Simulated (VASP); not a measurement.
# NaPS (P4_2/mmc) in VASP: notebook

NaPS is run at these levels: PBE; tasks: single point, relaxation of cell and atoms.

All numbers are computed with VASP 6.6.1; they aren't measurements. Logs are shortened: lines on timing, memory, paths and dates and some standing lists are left out, and cuts for length are marked.

**1. The cell of the first run**

It takes space group P4_2/mmc (No. 131, tetragonal). Conventional cell: a = 4.747 Å, b = 4.747 Å, c = 6.713 Å, α = 90.00°, β = 90.00°, γ = 90.00°. Na (site symmetry mmm) has 4 P at 2.91 Å and 4 S at 2.91 Å within 3.8 Å. Within 3.8 Å of P (site symmetry -4m2) lie 4 Na at 2.91 Å and 4 S at 3.36 Å and 2 P at 3.36 Å. S (site symmetry -4m2) has 4 Na at 2.91 Å and 4 P at 3.36 Å and 2 S at 3.36 Å within 3.8 Å.

**2. Single point, PBE**

The input, INCAR:

```
SYSTEM = NaPS
PREC = Accurate
ENCUT = 520
EDIFF = 1E-7
ISMEAR = 0
SIGMA = 0.1
LREAL = .False.
LASPH = .True.
NELM = 60
ALGO = Normal
ISIF = 2
LWAVE = .False.
LCHARG = .False.
GGA = PE
NBANDS = 27
```

The input, KPOINTS:

```
regular mesh
0
Gamma
  4 4 4
  0 0 0
```

The input, POSCAR:

```
NaPS
1.0
    4.7471111200      0.0000000000      0.0000000000
    0.0000000000      4.7471111200      0.0000000000
    0.0000000000      0.0000000000      6.7134289300
Na P S
2 2 2
Direct
    0.0000000000      0.5000000000      0.0000000000
    0.5000000000      0.0000000000      0.5000000000
    0.0000000000      0.0000000000      0.7500000000
    0.0000000000      0.0000000000      0.2500000000
    0.5000000000      0.5000000000      0.2500000000
    0.5000000000      0.5000000000      0.7500000000
```

Potentials or basis: VASP PAW PBE potentials, release 64 (Na_pv, P, S).

The run is started by

```console
$ cat potpaw_PBE.64/Na_pv/POTCAR potpaw_PBE.64/P/POTCAR potpaw_PBE.64/S/POTCAR > POTCAR
$ mpirun -np 1 vasp_std > vasp.out
```

OUTCAR:

```text
SYSTEM = NaPS
   PREC = Accurate
   ENCUT = 520
   EDIFF = 1E-7
   ISMEAR = 0
   LREAL = .False.
   LASPH = .True.
   NELM = 60
   ISIF = 2
   GGA = PE

 ion  position               nearest neighbor table
   1  0.000  0.500  0.000-
   2  0.500  0.000  0.500-
   3  0.000  0.000  0.750-
   4  0.000  0.000  0.250-
   5  0.500  0.500  0.250-
   6  0.500  0.500  0.750-

  LATTYP: Found a simple tetragonal cell.
 ALAT       =     4.7471111200
 C/A-ratio  =     1.4142135628

  Lattice vectors:

 A1 = (   4.7471111200,   0.0000000000,   0.0000000000)
 A2 = (   0.0000000000,   4.7471111200,   0.0000000000)
 A3 = (   0.0000000000,   0.0000000000,   6.7134289300)

Analysis of symmetry for initial positions (statically):
=====================================================================
 Subroutine PRICEL returns:
 Original cell was already a primitive cell.

 Routine SETGRP: Setting up the symmetry group for a
 simple tetragonal supercell.

 Subroutine GETGRP returns: Found 16 space group operations
 (whereof  8 operations were pure point group operations)
 out of a pool of 16 trial point group operations.

The static configuration has the point symmetry D_2h.
 The point group associated with its full space group is D_4h.

Analysis of symmetry for dynamics (positions and initial velocities):
=====================================================================
 Subroutine PRICEL returns:
 Original cell was already a primitive cell.

 Routine SETGRP: Setting up the symmetry group for a
 simple tetragonal supercell.

 Subroutine GETGRP returns: Found 16 space group operations
 (whereof  8 operations were pure point group operations)
 out of a pool of 16 trial point group operations.

The dynamic configuration has the point symmetry D_2h.
 The point group associated with its full space group is D_4h.

 Subroutine INISYM returns: Found 16 space group operations
 (whereof  8 operations are pure point group operations),
 and found     1 'primitive' translations

----------------------------------------------------------------------------------------

                                     Primitive cell

  volume of cell :     151.2876

  direct lattice vectors                    reciprocal lattice vectors
     4.747111120  0.000000000  0.000000000     0.210654433  0.000000000  0.000000000
     0.000000000  4.747111120  0.000000000     0.000000000  0.210654433  0.000000000
     0.000000000  0.000000000  6.713428930     0.000000000  0.000000000  0.148955178

  length of vectors
     4.747111120  4.747111120  6.713428930     0.210654433  0.210654433  0.148955178

  position of ions in fractional coordinates (direct lattice)
     0.000000000  0.500000000  0.000000000
     0.500000000  0.000000000  0.500000000
     0.000000000  0.000000000  0.750000000
     0.000000000  0.000000000  0.250000000
     0.500000000  0.500000000  0.250000000
     0.500000000  0.500000000  0.750000000

  ion indices of the primitive-cell ions
   primitive index   ion index
                 1           1
                 2           2
                 3           3
                 4           4
                 5           5
                 6           6

----------------------------------------------------------------------------------------

 KPOINTS: regular mesh

Automatic generation of k-mesh.
 Grid dimensions read from file:
 generate k-points for:    4    4    4

 Generating k-lattice:

  Cartesian coordinates                     Fractional coordinates (reciprocal lattice)
     0.052663608  0.000000000  0.000000000     0.250000000  0.000000000  0.000000000
     0.000000000  0.052663608  0.000000000     0.000000000  0.250000000  0.000000000
     0.000000000  0.000000000  0.037238794     0.000000000  0.000000000  0.250000000

  Length of vectors
     0.052663608  0.052663608  0.037238794

  Shift w.r.t. Gamma in fractional coordinates (k-lattice)
     0.000000000  0.000000000  0.000000000

 Subroutine IBZKPT returns following result:
 ===========================================

 Found     18 irreducible k-points:

 Following reciprocal coordinates:
            Coordinates               Weight
  0.000000  0.000000  0.000000      1.000000
  0.250000  0.000000  0.000000      4.000000
  0.500000  0.000000  0.000000      2.000000
  0.250000  0.250000  0.000000      4.000000
  0.500000  0.250000  0.000000      4.000000
  0.500000  0.500000  0.000000      1.000000
[... 10 lines left out ...]
  0.500000  0.250000  0.500000      4.000000
  0.500000  0.500000  0.500000      1.000000
   k-points           NKPTS =     18   k-points in BZ     NKDIM =     18   number of bands    NBANDS=     27
   number of dos      NEDOS =    301   number of ions     NIONS =      6
   total plane-waves  NPLWV =  64800
   dimension x,y,z NGX =    36 NGY =   36 NGZ =   50
   dimension x,y,z NGXF=    72 NGYF=   72 NGZF=  100
   ions per type =               2   2   2
   NGX,Y,Z   is equivalent  to a cutoff of  12.61, 12.61, 12.38 a.u.
   NGXF,Y,Z  is equivalent  to a cutoff of  25.21, 25.21, 24.76 a.u.
 SYSTEM =  NaPS
   PREC   = accura    normal or accurate (medium, high low for compatibility)
   ISTART =      0    job   : 0-new  1-cont  2-samecut
   ICHARG =      2    charge: 1-file 2-atom 10-const
   ISPIN  =      1    spin polarized calculation?
   LNONCOLLINEAR =      F non collinear calculations
   LSORBIT =      F    spin-orbit coupling
   LASPH  =      T    aspherical Exc in radial PAW
   ENCUT  =  520.0 eV  38.22 Ry    6.18 a.u.   8.83  8.83 12.48*2*pi/ulx,y,z
   NELM   =     60;   NELMIN=  2; NELMDL= -5     # of ELM steps
   EDIFF  = 0.1E-06   stopping-criterion for ELM
   LREAL  =      F    real-space projection
   EDIFFG = 0.1E-05   stopping-criterion for IOM
   NSW    =      0    number of steps for IOM
   IBRION =     -1    ionic relax: 0-MD 1-quasi-New 2-CG
   NFREE  =      0    steps in history (QN), initial steepest desc. (CG)
   ISIF   =      2    stress and relaxation
   ISYM   =      2    0-nonsym 1-usesym 2-fastsym
   POTIM  = 0.5000    time-step for ionic-motion
   TEBEG  =    0.0;   TEEND  =   0.0 temperature during run
   PSTRESS=    0.0 pullay stress
   NELECT =      36.0000    total number of electrons
   NUPDOWN=      -1.0000    fix difference up-down
   EMIN   =  10.00;   EMAX   =-10.00  energy-range for DOS
   EFERMI =   0.00;   METHOD = LEGACY
   ISMEAR =     0;   SIGMA  =   0.10  broadening in eV -4-tet -1-fermi 0-gaus
   EFERMI_NEDOS =   21; number of points for ismear=-14 and -15
   IALGO  =     38    algorithm
   IMIX   =      4    mixing-type and parameters
     AMIX     =   0.40;   BMIX     =  1.00
     AMIX_MAG =   1.60;   BMIX_MAG =  1.00
  volume/ion in A,a.u.               =      25.21       170.16
  Fermi-wavevector in a.u.,A,eV,Ry     =   1.014475  1.917079 14.002560  1.029159
  Thomas-Fermi vector in A             =   2.147705
   LORBIT       =      0    0 simple, 1 ext, 2 COOP (PROOUT), +10 PAW based schemes
   GGA     = PE    functional components
   LHFCALC =     F    Hartree Fock is set to
   AEXX    =    0.0000 exact exchange contribution
   IVDW    =     0    specifies the selected vdW correction
   LEPSILON=     F    determine dielectric tensor
   LRPA    =     F    only Hartree local field effects (RPA)
 non-spin polarized calculation
 Gauss-broadening in eV      SIGMA  =   0.10
  energy-cutoff  :      520.00
  volume of cell :      151.29
 maximum number of plane-waves:      4129
 NGX is ok and might be reduce to    36
   NGX = 17   NGY = 17   NGZ = 25

 number of electron      35.9999988 magnetization

 Free energy of the ion-electron system (eV)
  ---------------------------------------------------
  ext. energy  EPLUGINS =         0.00000000
  ---------------------------------------------------
  free energy    TOTEN  =       -18.33701580 eV

  energy without entropy =      -18.30486114  energy(sigma->0) =      -18.32093847

 E-fermi :   1.3280     XC(G=0):  -8.3217

 val. band max:        1.3169642706   @ k =   0.0000   0.0000   0.5000
 cond. band min:       1.3404634128   @ k =   0.2500   0.0000   0.2500
 fundamental gap:      0.0234991422
 Fermi energy:         1.3279626160

 k-point     1 :       0.0000    0.0000    0.0000
  band No.  band energies     occupation
      1     -21.2315      2.00000
      2     -21.2315      2.00000
      3     -21.2263      2.00000
      4     -21.2193      2.00000
      5     -21.1847      2.00000
      6     -21.1847      2.00000
[... 19 lines left out ...]
     26       7.5289      0.00000
     27       7.5289      0.00000

 k-point     2 :       0.2500    0.0000    0.0000
  band No.  band energies     occupation
      1     -21.2333      2.00000
      2     -21.2314      2.00000
      3     -21.2249      2.00000
      4     -21.2200      2.00000
      5     -21.1865      2.00000
      6     -21.1846      2.00000
[... 19 lines left out ...]
     26       8.0301      0.00000
     27       8.3962      0.00000

 k-point     3 :       0.5000    0.0000    0.0000
  band No.  band energies     occupation
      1     -21.2350      2.00000
      2     -21.2313      2.00000
      3     -21.2221      2.00000
      4     -21.2220      2.00000
      5     -21.1884      2.00000
      6     -21.1846      2.00000
[... 19 lines left out ...]
     26       8.7476      0.00000
     27       9.1605      0.00000

 k-point     4 :       0.2500    0.2500    0.0000
  band No.  band energies     occupation
      1     -21.2343      2.00000
      2     -21.2320      2.00000
      3     -21.2238      2.00000
      4     -21.2203      2.00000
      5     -21.1878      2.00000
      6     -21.1851      2.00000
[... 19 lines left out ...]
     26       8.1781      0.00000
     27       9.1064      0.00000
[... 336 lines left out ...]
      4     -21.2220      2.00000
      5     -21.1864      2.00000
      6     -21.1864      2.00000
[... 19 lines left out ...]
     26       8.9209      0.00000
     27       8.9340      0.00000

 k-point    17 :       0.5000    0.2500    0.5000
  band No.  band energies     occupation
      1     -21.2352      2.00000
      2     -21.2331      2.00000
      3     -21.2219      2.00000
      4     -21.2214      2.00000
      5     -21.1881      2.00000
      6     -21.1864      2.00000
[... 19 lines left out ...]
     26       8.4766      0.00000
     27      10.3736      0.00000

 k-point    18 :       0.5000    0.5000    0.5000
  band No.  band energies     occupation
      1     -21.2349      2.00000
      2     -21.2349      2.00000
      3     -21.2213      2.00000
      4     -21.2213      2.00000
      5     -21.1882      2.00000
      6     -21.1882      2.00000
[... 19 lines left out ...]
     26       7.9345      0.00000
     27       9.7901      0.00000

------------------------ aborting loop because EDIFF is reached ----------------------------------------

  FORCE on cell =-STRESS in cart. coord.  units (eV):
  Direction    XX          YY          ZZ          XY          YZ          ZX
  --------------------------------------------------------------------------------------
  -------------------------------------------------------------------------------------
  Total       -6.7165886     -6.7165886     -2.4108977     -0.0000000      0.0000000      0.0000000
  in kB      -71.1305456    -71.1305456    -25.5320785     -0.0000000      0.0000000      0.0000000
  external PRESSURE =     -55.9310566 kB  Pullay stress =       0.0000000 kB

 VOLUME and BASIS-vectors are now :
 -----------------------------------------------------------------------------
  energy-cutoff  :      520.00
  volume of cell :      151.29
      direct lattice vectors                 reciprocal lattice vectors
     4.747111120  0.000000000  0.000000000     0.210654433  0.000000000  0.000000000
     0.000000000  4.747111120  0.000000000     0.000000000  0.210654433  0.000000000
     0.000000000  0.000000000  6.713428930     0.000000000  0.000000000  0.148955178

 POSITION                                       TOTAL-FORCE (eV/Angst)
 -----------------------------------------------------------------------------------
      0.00000      2.37356      0.00000         0.000000      0.000000      0.000000
      2.37356      0.00000      3.35671         0.000000      0.000000      0.000000
      0.00000      0.00000      5.03507         0.000000      0.000000      0.000000
      0.00000      0.00000      1.67836        -0.000000     -0.000000      0.000000
      2.37356      2.37356      1.67836         0.000000      0.000000     -0.000000
      2.37356      2.37356      5.03507         0.000000     -0.000000     -0.000000
 -----------------------------------------------------------------------------------
    total drift:                                0.000000      0.000000      0.000000

  FREE ENERGIE OF THE ION-ELECTRON SYSTEM (eV)
  ---------------------------------------------------
  free  energy   TOTEN  =       -18.3370157957 eV

  energy  without entropy=      -18.3048611360  energy(sigma->0) =      -18.32093847
```

It took 48 s on 1 thread of AMD EPYC 9R45 (Zen 5), shared host; peak memory 0.23 GiB.

Results:

- Free energy: -18.3370 eV
- Pressure: -5.6 GPa
- Band gap on the k mesh: zero (band 18 reaches 2.49 eV, above the bottom of band 19 at 0.80 eV)

**3. Single point, PBE**

This run uses another cell than the first one, of 20.11 Å³/atom, 0.797 times its volume.

The input, INCAR:

```
PREC     = Accurate       # precision mode
ENCUT    = 520            # plane-wave cutoff, eV
EDIFF    = 1E-6           # SCF threshold, eV
ISMEAR   = 0              # smearing method
SIGMA    = 0.1            # smearing width, eV
LREAL    = False          # projectors in reciprocal space
LASPH    = True           # aspherical terms in the spheres
NELM     = 100            # most SCF steps
ALGO     = Normal         # electronic algorithm
ISIF     = 2              # what is computed and relaxed
LWAVE    = False          # write WAVECAR
LCHARG   = False          # write CHGCAR
GGA      = PE             # functional
NBANDS   = 27             # bands
```

The input, KPOINTS:

```
Automatic mesh
0
Gamma
  10 10 4
```

POSCAR, as its differences from that of step 2:

```diff
@@ -2,5 +2,5 @@
 1.0
-    4.7471111200      0.0000000000      0.0000000000
-    0.0000000000      4.7471111200      0.0000000000
-    0.0000000000      0.0000000000      6.7134289300
+    3.5733743076      0.0000000000      0.0000000000
+    0.0000000000      3.5733743076      0.0000000000
+    0.0000000000      0.0000000000      9.4486481174
 Na P S
```

Potentials or basis: VASP PAW PBE potentials, release 64 (Na_pv, P, S).

The run is started by

```console
$ cat potpaw_PBE.64/Na_pv/POTCAR potpaw_PBE.64/P/POTCAR potpaw_PBE.64/S/POTCAR > POTCAR
$ mpirun -np 1 vasp_std > vasp.out
```

Wall time 87 s (1 thread of AMD EPYC 9R45 (Zen 5), shared host); peak memory 0.29 GiB.

Results (log left out):

```yaml
Free_energy: -22.5716 eV
Pressure: -0.1 GPa
Band_gap_on_the_k_mesh: zero (band 18 reaches 5.25 eV, above the bottom of band 19 at 3.76 eV)
```

Stress tensor (GPa, compression positive):
```
-0.08  0.00  0.00
 0.00 -0.08  0.00
 0.00  0.00  0.00
```

Levels at points of the mesh, in eV from the Fermi level:
```csv
k point,band 15,band 16,band 17,band 18,band 19,band 20,band 21,band 22
"(0.00, 0.00, 0.00)",-4.30,-4.30,0.62,0.76,1.25,3.06,3.29,4.44
"(0.50, 0.00, 0.00)",-2.49,-1.50,-0.65,-0.62,-0.57,-0.48,-0.21,-0.11
"(0.50, 0.50, 0.00)",-2.87,-2.48,-1.31,-0.62,3.06,3.06,4.79,4.79
"(0.00, 0.00, 0.50)",-4.31,-4.31,0.83,0.83,2.41,2.41,3.23,3.23
"(0.50, 0.00, 0.50)",-2.09,-2.03,-0.65,-0.62,-0.54,-0.50,-0.17,-0.15
"(0.50, 0.50, 0.50)",-2.68,-2.68,-0.99,-0.99,3.50,3.50,3.94,3.94
```

**4. Relaxation of cell and atoms, PBE**

This run uses another cell than the first one, of 20.10 Å³/atom, 0.797 times its volume.

The input, INCAR:

```
PREC = Accurate
ENCUT = 600
EDIFF = 1E-7
ISMEAR = 0
SIGMA = 0.1
LREAL = F
LASPH = T
NELM = 80
ALGO = Normal
ISIF = 3
LWAVE = F
LCHARG = F
GGA = PE
IBRION = 2
NSW = 90
EDIFFG = -0.04
```

The input, KPOINTS:

```
Automatic mesh
0
Gamma
  6 6 2
```

POSCAR, as its differences from that of step 3:

```diff
@@ -2,5 +2,5 @@
 1.0
-    3.5733743076      0.0000000000      0.0000000000
-    0.0000000000      3.5733743076      0.0000000000
-    0.0000000000      0.0000000000      9.4486481174
+    3.5802382828      0.0000000000      0.0000000000
+    0.0000000000      3.5802382828      0.0000000000
+    0.0000000000      0.0000000000      9.4095195485
 Na P S
```

The run is started by

```console
$ cat potpaw_PBE.64/Na_pv/POTCAR potpaw_PBE.64/P/POTCAR potpaw_PBE.64/S/POTCAR > POTCAR
$ mpirun -np 1 vasp_std > vasp.out
```

Wall time 41 s (1 thread of AMD EPYC 9R45 (Zen 5), shared host); peak memory 0.25 GiB.

It converged, with:

```yaml
Free_energy: -22.5949 eV
Relaxed_volume: 20.14 Å³/atom
Relaxed_cell: a = 3.578 Å, b = 3.578 Å, c = 9.438 Å, α = 90.00°, β = 90.00°, γ = 90.00°
Space_group_after_relaxing_to_0.05_Å: P4_2/mmc (No. 131)
Energy_gained_by_relaxing: 0.1 meV/atom
Ionic_steps: 2
Pressure_after_relaxing: 0.1 GPa
```

Stress tensor (GPa, compression positive):
```
-0.02  0.00  0.00
 0.00 -0.02  0.00
 0.00  0.00  0.24
```

The path:
| step | energy change (eV) | largest force (eV/Å) | pressure (GPa) | volume (Å³) |
| --- | --- | --- | --- | --- |
| 1 | 0.0000 | 0.0000 | 0.10 | 120.61 |
| 2 | -0.0009 | 0.0000 | 0.06 | 120.83 |

Final structure:
```
CELL_PARAMETERS angstrom
3.57815 0.00000 0.00000
0.00000 3.57815 0.00000
0.00000 0.00000 9.43756
ATOMIC_POSITIONS crystal
Na 0.00000 0.50000 0.00000
Na 0.50000 0.00000 0.50000
P 0.00000 0.00000 0.75000
P 0.00000 0.00000 0.25000
S 0.50000 0.50000 0.25000
S 0.50000 0.50000 0.75000
```

Levels at points of the mesh, in eV from the Fermi level:
| k point | band 16 | band 17 | band 18 | band 19 | band 20 | band 21 |
| --- | --- | --- | --- | --- | --- | --- |
| (0.00, 0.00, 0.00) | -4.61 | 0.36 | 0.55 | 0.98 | 2.74 | 2.97 |
| (0.50, 0.00, 0.00) | -1.76 | -0.98 | -0.96 | -0.89 | -0.81 | -0.55 |
| (0.50, 0.50, 0.00) | -2.73 | -1.57 | -0.89 | 2.81 | 2.81 | 4.53 |
| (0.00, 0.00, 0.50) | -4.62 | 0.57 | 0.57 | 2.19 | 2.19 | 2.91 |
| (0.50, 0.00, 0.50) | -2.29 | -0.98 | -0.96 | -0.87 | -0.83 | -0.50 |
| (0.50, 0.50, 0.50) | -2.93 | -1.26 | -1.26 | 3.26 | 3.26 | 3.68 |

Caveat: the bands computed are all filled at some k points, so no gap is given.

(Part 1 of 2 ends here.)

The «fundamental gap» in VASP's log is the distance between the sampled levels on either side of the Fermi energy, which even a metal has on a finite mesh.

Refining the calculation:

The output of one of the VASP runs behind these results (step 4: NaPS, PBE, 6×6×2 mesh) holds a warning:

```
Your highest band is occupied at some k-points! Unless you are
performing a calculation for an insulator or semiconductor, without
unoccupied bands, you have included TOO FEW BANDS!! Please increase
the parameter NBANDS in file INCAR to ensure that the highest band
is unoccupied at all k-points. It is always recommended to include
a few unoccupied bands to accelerate the convergence of
molecular-dynamics runs (even for insulators or semiconductors),
since the presence of unoccupied bands improves wavefunction
prediction and helps to suppress 'band-crossings'.
```

With 22 bands the highest one wasn't always empty. A run without an empty band can't tell whether further states should be occupied, and if they should, its results are off.

So the calculation was run again with this line in the INCAR, and nothing else changed:

```
NBANDS = 31
```

The warning no longer appears.

|  | first run | second run |
| --- | --- | --- |
| energy per atom, σ → 0 (eV) | -3.7650 | -3.7650 |
| relaxed volume per atom (Å³) | 20.14 | 20.14 |
| relaxed length of the first cell vector (Å) | 3.578 | 3.578 |
| relaxed length of the third cell vector (Å) | 9.438 | 9.438 |

Here the values hardly move, which could only be known by checking.

Both runs used VASP 6.6.1, the later one in a build with local bug fixes. The second took 77 s on one core of an Intel Xeon 6975P-C, on a shared host.
